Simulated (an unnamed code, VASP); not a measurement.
## MoS2: VASP beside the unnamed code

One calculation is typed for both programs; each brings its own data sets. How far apart do they land? The cell is taken from a series of runs on this material, whose earlier steps may have relaxed, scaled, displaced or heated it; both programs get it as it stands.

Main program and level: unnamed code; plane waves, with VASP 6.6.1 beside it; PBE0 form with 40 % exact exchange.

### Step 1. The structure

Symmetry: P6_3/mmc, No. 194, hexagonal system. Conventional cell: a = 3.169 Å, b = 3.169 Å, c = 12.324 Å, α = 90.00°, β = 90.00°, γ = 120.00°. Nearest to Mo lie 6 S at 2.41 Å. Nearest to S lie 3 Mo at 2.41 Å. Farther neighbours and most contacts between anions are not listed.

### Step 2. The unnamed code: G0W0 gap, PBE0 form with 40 % exact exchange

The unnamed code runs on its default PAW (the set named soft_2) files.

Quasiparticle shifts depend on high empty states and on the cores, so they are the hardest test of two PAW sets.

input.yaml

```yaml
crystal:
  lattice:
    - [3.169, 0.0, 0.0]
    - [-1.5845, 2.7444345046, 0.0]
    - [0.0, 0.0, 12.324]
  atoms:
    - { symbol: Mo, position: [0.3333333333, 0.6666666667, 0.25] }
    - { symbol: Mo, position: [0.6666666667, 0.3333333333, 0.75] }
    - { symbol: S, position: [0.3333333333, 0.6666666667, 0.623] }
    - { symbol: S, position: [0.6666666667, 0.3333333333, 0.123] }
    - { symbol: S, position: [0.3333333333, 0.6666666667, 0.877] }
    - { symbol: S, position: [0.6666666667, 0.3333333333, 0.377] }
kpoints:
  mp_grid: { grid: [6, 6, 2] }
hamiltonian:
  xc: { exchange: pbe, correlation: pbe, exx: { coeff: 0.4 } }
scf:
  occupations: { method: fixed }
gw:
  n_empty_bands: 447
  ecut_chi: 150.0
  qp_bands: [v2, c2]
  qp_kpoints: band_edges
  screening: { model: contour_deformation }
```

The run is started by

```sh
$ dft run input.yaml --threads 3 --pin off --max-ram 92160MiB --backend cuda --devices 1 --max-vram 13GiB --events-out ev --progress --plain --runs-dir out
```

Numbers of over 12 decimals in the logs are rounded to 6 here.

Output:

```text
GPUs: using 1 of 1 available (devices: 1).
Engine: dft, x86_64-unknown-linux-gnu
Pseudopotentials: kind: paw
Pseudopotential: Mo, paw, valence charge 14, recommended cutoff 420 eV (normal), Mo.paw
Pseudopotential: S, paw, valence charge 6, recommended cutoff 420 eV (normal), S.paw
Functional definition: unnamed
  parameter a_1 = 0.4
  exchange = (1 - a_1)*pbe_x + a_1*exact_x
  correlation = pbe_c
davidson cushion auto → on  (no smearing: the cushion is to keep the highest requested band from converging to the state above it; pin scf.eigensolver.cushion to override)
device memory: the entry about to start is reckoned to put 1.1 GiB on a device that reports 51.3 GiB free (of which the cap on the GPU budget leaves the run 13.0 GiB)
GPU FFT provider: cuFFT
GPU libraries: cuBLAS 13.8.2, cuFFT 12.4.0, cuSOLVER 12.3.4
Crystal: 6 atoms, lattice volume = 107.183 Å³
Basis set: ecut = 420 eV, 2081 PW (Γ)
Bands: 32, of which v1, the nominal top of the filled ones, is band 26 counted from 1 (25 counted from 0)
Symmetry: 24 space group operations
Space group: P63/mmc (ITA 194), of the structure as read, at distance tolerance 4.8e-5 Å
k-points: 14 of 72
Non-local potential: Mo, projectors of the file, l = 0: 3, l = 1: 2, l = 2: 2, l = 3: 1
Non-local potential: S, projectors of the file, l = 0: 2, l = 1: 2, l = 2: 2
PAW form: soft (Blöchl's): semilocal exchange-correlation on the pseudo side does not see the compensation charge
PAW frozen core: Mo, regenerated for the run's functional, and the local potential with it (the file was generated under x = pbe(κ = 0.804, μ = 0.219515), c = pbe(β = 0.066725))
PAW frozen core: S, regenerated for the run's functional, and the local potential with it (the file was generated under x = pbe(κ = 0.804, μ = 0.219515), c = pbe(β = 0.066725))
PAW one-centre angular grid: Mo, 590 points (default); XC on 64 Gauss nodes
PAW one-centre angular grid: S, 110 points (default); XC on 64 Gauss nodes
Initial density: superposition of atomic densities (neutral atoms: chi_scale 0, normalization atom), corrected by the library's trained network
Initial wavefunctions: pseudopotential atomic-orbital guess
GPU buffer pool allocated for 51840 grid points (all kernels)
GPU transforms: local potential and band sums: pruned to the plane-wave sphere, on 24×24×90
Functional: x = pbe(κ = 0.804, μ = 0.219515), c = pbe(β = 0.066725), warm-up for x = 0.6 pbe(κ = 0.804, μ = 0.219515) + 0.4 exact, c = pbe(β = 0.066725)
SCF iter   1: F=—  HF=-13525.521154 eV  |F-HF|=—  |Δ(HF+E_count)|=         —  Δρ=5.65e-3  dr2=9.27e-3  ethr=1.77e-3  ⟨swp⟩=5.7  Hψ=1935  notcnv=0
preconditioner: auto → none  [insulator: Δε(μ)=0.884 eV  Ē_g=7.760 eV  n_scr=26 (ndim 8)  ℏωp=21.5 eV  f_vac=0.016]
SCF iter   2: F=—  HF=-13525.532117 eV  |F-HF|=—  |Δ(HF+E_count)|=   1.10e-2  Δρ=3.25e-3  dr2=1.06e-2  ethr=1.78e-5  ⟨swp⟩=4.1  Hψ=1463  notcnv=0
SCF iter   3: F=—  HF=-13525.536223 eV  |F-HF|=—  |Δ(HF+E_count)|=   4.11e-3  Δρ=3.10e-3  dr2=2.25e-2  ethr=1.78e-5  ⟨swp⟩=3.9  Hψ=1241  notcnv=0
SCF iter   4: F=—  HF=-13525.533634 eV  |F-HF|=—  |Δ(HF+E_count)|=   2.59e-3  Δρ=1.66e-3  dr2=1.23e-3  ethr=1.78e-5  ⟨swp⟩=3.0  Hψ=1091  notcnv=0
iter 5 solved again at ethr=1.77e-8 eV; its pass at ethr=2.36e-6 eV (dr2=9.21e-6 eV) is discarded
SCF iter   5: F=-13525.534893 eV  HF=-13525.534895 eV  |F-HF|=1.69e-6  |Δ(HF+E_count)|=   1.26e-3  Δρ=1.11e-4  dr2=1.03e-5  ethr=1.77e-8  ⟨swp⟩=4.2  Hψ=2491  notcnv=0  defer=1
SCF 1 stopped early in 5 iterations: F = -13525.534893 eV  dr2 = 1.03e-5
  greatest PAW one-centre occupation: 0.998 electrons in one spin orbital (limit 2), on the Mo atom at site 0 (counted from 0), in its partial waves of l = 0
device memory: the entry about to start is reckoned to put 1.4 GiB (of the 1.5 GiB reckoned in all, the device holds 0.1 GiB already) on a device that reports 51.2 GiB free (of which the cap on the GPU budget leaves the run 12.9 GiB)
GPU FFT provider: cuFFT
GPU libraries: cuBLAS 13.8.2, cuFFT 12.4.0, cuSOLVER 12.3.4
Initial density: handed on by an earlier stage of this run
Initial wavefunctions: those handed on with the density
GPU buffer pool allocated for 51840 grid points (all kernels)
GPU transforms: local potential and band sums: pruned to the plane-wave sphere, on 24×24×90
Functional: x = 0.6 pbe(κ = 0.804, μ = 0.219515) + 0.4 exact, c = pbe(β = 0.066725)
Exchange kernel: α = 0.4000, full range, Wigner–Seitz truncation, v(0) = 13288.1006 eV·Å³, q-mesh 6×6×2, nearest image of the exchange supercell L = 19.01 Å, pair-density grid 15×15×60, without the augmentation charges, whose exchange is taken in its separable form by FFT convolution over the k-point mesh (sized by the pseudopotential files, 20×20×90 at the most), smooth part of the exact exchange by density-matrix convolution in up to 3.02 GiB of GPU memory as planned if the GPU has room (build and FFT work areas not counted)
[...]
iter 5 solved again at ethr=2.13e-10 eV; its pass at ethr=2.13e-9 eV (dr2=1.11e-7 eV) is discarded
SCF iter   5: F=—  HF=-13535.278412 eV  |F-HF|=—  |Δ(HF+E_count)|=   8.94e-7  Δρ=8.40e-6  dr2=1.16e-7  ethr=2.13e-10  ⟨swp⟩=2.0  Hψ=2165  notcnv=0
[...]
Exchange-term sweep: 11 of 14 (spin, k) points
Exchange-term sweep: 12 of 14 (spin, k) points
Exchange-term sweep: 13 of 14 (spin, k) points
Exchange-term sweep: 14 of 14 (spin, k) points
G₀W₀ screening: q 1/14
[... further progress lines ...]
hybrid SCF converged: 2 outer / 15 inner (+5 warm-up), last move |dexx| = 2.52e-5 eV, tail = 2.95e-7 eV
Stability not checked: this state was not tested for a lower state beside it, because the functional holds exact exchange (a hybrid, or Hartree-Fock), whose exchange loop this test does not read (fock_operator; see scf.lower_state_search)
Free energy (F): -13535.278415 eV
Frozen-core exchange: fock
Harris-Foulkes:  -13535.278415 eV  (|F-HF|=4.82e-9)
Internal energy: -13535.278415 eV  (E = F + TS)
E sigma→0 (E₀):  -13535.278415 eV
Fermi energy:    9.728034 eV
--- Per-component energies (eV) ---
  E_band       = -492.232625
  E_kinetic    = 1304.517243
  E_local      = -3893.252963  (includes V_loc(G=0)·N_el)
  E_nonlocal   = 391.118184
  E_hartree    = 1491.165233
  E_xc         = -480.067023
  E_vxc        = -515.338595  (∫ρ·V_xc dr)
  E_exx        = -240.127231  (= α·E_x^exact, valence–valence)
  E_paw        = -8845.489429  (= ΣΔE_a)
  E_vpaw       = -281.352978  (= ΣTr[D̂ρ^β])
  E_aug_tail   = 0.000083  (compensation charges beyond the density's cutoff)
  E_ewald      = -3261.216446
  E_core_change = -1.926064  (= ΣΔE_core)
  E_smearing   = -0.000000  (= −TS)
  E_closure    = -0.000000  (closes the sum)
  Σ components = -13535.278415   (vs F -13535.278415, Δ=-1.82e-12)
--- Band table (eV; the first three rows and the last of 14) ---
  k-point 0: bands = [... 22 lower, 7.2654, 8.1281, 8.3575, 9.7280, 14.1464, 14.1464, 14.1852]
  k-point 1: bands = [... 22 lower, 7.2355, 7.2355, 9.3796, 9.3796, 14.1496, 14.1496, 14.1496]
  k-point 2: bands = [... 22 lower, 7.2067, 8.1732, 8.2890, 8.8222, 13.3772, 13.7742, 13.9102]
  k-point 13: bands = [... 22 lower, 6.1310, 6.1310, 9.0601, 9.0601, 12.6014, 12.6014, 14.4194]
  guard bands above this table: 3 of the run's 32 bands. The solve was not asked for them (output.publish_guard_bands: true or output.eigenvalues: true publishes all)
--- G₀W₀: contour deformation, 6 samples at zero and on the imaginary axis and 1 off it, 72 q-points, 447 empty bands' worth ---
  eigenvalues of the whole cell's RPA ε∞ on this k-mesh (on a slab, of 1 + 4πα/V) = 4.2249, 8.6595, 8.6595; static W/v taken at q = 0 is 0.123095
  bands read: the sum over 473 bands ends inside a degenerate multiplet in 7 slots, whose members it reads at an even weight; the widest, k=1: bands 473 to 474 (counted from 1) at 1/2 each
  gw.qp_kpoints: band_edges: 11 of 14 stored k-points solved, in 1 pass; an edge of the gap read off the rows below is read off those points alone
    valence top: of the k-points left out ik 6 came nearest to being solved in a further pass, in band 26 (counted from 1, as in the quasiparticle table): it holds the edge there only if its correction is more favourable than any solved in that band by at least 1.385 eV; those differ by 0.203 eV
    conduction bottom: of the k-points left out ik 5 came nearest to being solved in a further pass, in band 27 (counted from 1, as in the quasiparticle table): it holds the edge there only if its correction is more favourable than any solved in that band by at least 0.747 eV; those differ by 0.237 eV
    ik  band        ε_KS         Σx   Σc(E_QP)       V_xc       Z   E_QP_lin       E_QP  E_QP is
     0    25      8.3575   -18.7828     0.8853   -18.6602  0.7974     9.1162     9.1202  root
     0    26      9.7280   -19.8351     0.5357   -19.9394  0.8018    10.3660    10.3680  root
     0    27     14.1464   -13.4588    -4.1370   -17.0627  0.8017    13.6155    13.6132  root
     0    28     14.1464   -13.4588    -4.1370   -17.0627  0.8017    13.6155    13.6132  root
     1    25      9.3796   -19.5286     0.7272   -19.4656  0.8024    10.0414    10.0438  root
     1    26      9.3796   -19.5286     0.7272   -19.4656  0.8024    10.0414    10.0438  root
     1    27     14.1496   -13.4169    -4.1211   -17.0005  0.8014    13.6145    13.6122  root
     1    28     14.1496   -13.4169    -4.1211   -17.0005  0.8014    13.6145    13.6122  root
     2    25      8.2890   -19.2146     0.9391   -19.0623  0.7962     9.0715     9.0758  root
     2    26      8.8222   -19.4893     0.8015   -19.4022  0.7997     9.5335     9.5366  root
     2    27     13.3772   -13.1567    -3.8793   -16.4886  0.8024    12.8320    12.8298  root
     2    28     13.7742   -13.7811    -3.9109   -17.1649  0.7967    13.2493    13.2471  root
     3    25      8.7279   -19.4571     0.9049   -19.2760  0.7998     9.4484     9.4517  root
     3    26      8.7279   -19.4571     0.9049   -19.2760  0.7998     9.4484     9.4517  root
     3    27     13.6262   -13.4363    -3.9820   -16.8706  0.8005    13.0809    13.0785  root
     3    28     13.6262   -13.4363    -3.9820   -16.8706  0.8005    13.0809    13.0785  root
     4    25      7.5793   -18.5685     1.0862   -18.2941  0.7961     8.3859     8.3911  root
     4    26      7.8486   -18.9581     1.0457   -18.7247  0.7968     8.6561     8.6610  root
     4    27     13.2354   -13.7805    -4.0038   -17.2653  0.7989    12.7185    12.7164  root
     4    28     13.3616   -14.9210    -4.1182   -18.5586  0.7935    12.8828    12.8810  root
     8    25      7.9424   -19.6212     1.0180   -19.4184  0.7944     8.7527     8.7576  root
     8    26      7.9602   -19.6632     1.0007   -19.4957  0.7934     8.7884     8.7935  root
     8    27     12.6303   -12.9429    -3.7017   -16.1659  0.8083    12.1531    12.1516  root
     8    28     13.5328   -14.1090    -4.0934   -17.6815  0.7961    13.0142    13.0120  root
[...]
12    25      8.9717   -18.8179     0.2907   -19.1654  0.8032     9.6078     9.6098  root
    12    26      9.1643   -19.2005     0.2465   -19.5845  0.8027     9.7929     9.7948  root
    12    27     12.6002   -15.8917    -3.6162   -19.1976  0.7976    12.2905    12.2898  root
    12    28     12.6002   -15.8917    -3.6162   -19.1976  0.7976    12.2905    12.2898  root
    13    25      9.0601   -18.9798     0.2674   -19.3461  0.8030     9.6919     9.6938  root
    13    26      9.0601   -18.9798     0.2674   -19.3461  0.8030     9.6919     9.6938  root
    13    27     12.6014   -15.8874    -3.6160   -19.1928  0.7976    12.2914    12.2908  root
    13    28     12.6014   -15.8874    -3.6160   -19.1928  0.7976    12.2914    12.2908  root
```

Elapsed: 70 s, on 1 × NVIDIA H100 80GB HBM3 (shared by up to 6 runs) with 3 threads of AMD EPYC 7R13 (Zen 3), shared host; peak memory 2.1 GiB.

In the SCF lines HF is the Harris–Foulkes energy and dr2 the Hartree energy of the density residual, in eV; the loop may stop once dr2 is under the threshold and the program's other checks hold. Hψ counts applications of the Hamiltonian.

### Correction: the share of exact exchange, and the frequency grid

Step 3, named below, is in a later part.

The two programs did not start from the same functional. The comparison was meant to have 40 % exact exchange, as the headings say and as the unnamed code was given, but the INCAR of VASP's run of step 3 has AEXX = 0.25. That is a valid input, so VASP had no reason to object, and the first comparison says nothing about the programs. The ground state, the empty bands and the GW step all have to be run again with the right share.

The frequency grid is coarse too. NOMEGA = 64 has to cover frequencies up to 244 eV, and near 10 eV its points are 0.87 eV apart. A coarse grid also brings a wide broadening, because the default CSHIFT goes as OMEGAMAX/NOMEGA, and that shifts the quasiparticle levels.

The cure is more frequencies, with the end of the grid's dense part (OMEGAMAX) set by hand. CSHIFT is fixed as well, or the broadening would change with every grid. After a fresh ground state and empty bands, the GW step runs with these changes:

```diff
-AEXX = 0.25
+AEXX = 0.4
-NOMEGA = 64
+NOMEGA = 384
+MAXMEM = 1400
+OMEGAMAX = 30
+CSHIFT = 0.2
```

MAXMEM only caps each rank's memory. Started by `mpirun -np 32 vasp_std`, it gives these band edges in OUTCAR:

```text
 k-point   1 :       0.0000    0.0000    0.0000
  band No.  KS-energies  QP-energies   sigma(KS)   V_xc(KS)     V^pw_x(r,r')   Z            occupation Imag(sigma)
    ...
     26       6.2618       6.9026     -16.3343     -17.1327     -16.9982       0.8026       2.0000       0.0141
    ...
 k-point   5 :       0.1667    0.1667    0.0000
  band No.  KS-energies  QP-energies   sigma(KS)   V_xc(KS)     V^pw_x(r,r')   Z            occupation Imag(sigma)
    ...
     27       9.1983       8.7279     -14.2969     -13.7142     -10.5014       0.8072       0.0000      -0.0301
```

The series that tests it:

| run | NOMEGA | OMEGAMAX (eV) | CSHIFT (eV) | spacing near 10 eV (eV) | gap (eV) |
| --- | --- | --- | --- | --- | --- |
| first run | 64 | default | default | 0.87 | 1.666 |
| with AEXX mended | 64 | default | default | 1.13 | 1.873 |
| test | 192 | 30 | 0.4 | 0.31 | 1.833 |
| test | 192 | 30 | 0.2 | 0.31 | 1.825 |
| rerun | 384 | 30 | 0.2 | 0.15 | 1.825 |

Doubling the grid from 192 to 384 points moves the gap by 1 meV. Halving the broadening from 0.4 to 0.2 eV moves it by 8 meV. So the frequency integration is now good to about 0.02 eV. Differences are taken before rounding. The first run was on 8 MPI ranks of Intel Xeon 6975P-C (Granite Rapids), shared host. The new runs used another build of VASP 6.6.1, on 32 MPI ranks of AMD EPYC (Zen 4) in a virtual machine, shared host.

The quasiparticle gap on this mesh is 1.83 eV, not 1.67 eV: the first set-up put it 0.16 eV (9 %) too low. The smallest direct gap goes from 2.43 to 2.54 eV. Convergence in the bands, the response cutoff and the k mesh is a separate matter, which this test doesn't settle.

[end of part 1 of 2]

[Lines on the potential files, build, host, timing and source positions are cut from VASP's logs without a mark.]

[Logs are printed without paths, hosts, clocks, repeated set-up lines and the standing remarks that a program may print on its own settings, such as how far it seeks lower states.]

[Hosts, paths, dates, database ids (printed as entryN), source tags and the programs' standing remarks are cut or masked in the printed files.]

[VASP runs that did not converge can be left out without a line of their own.]
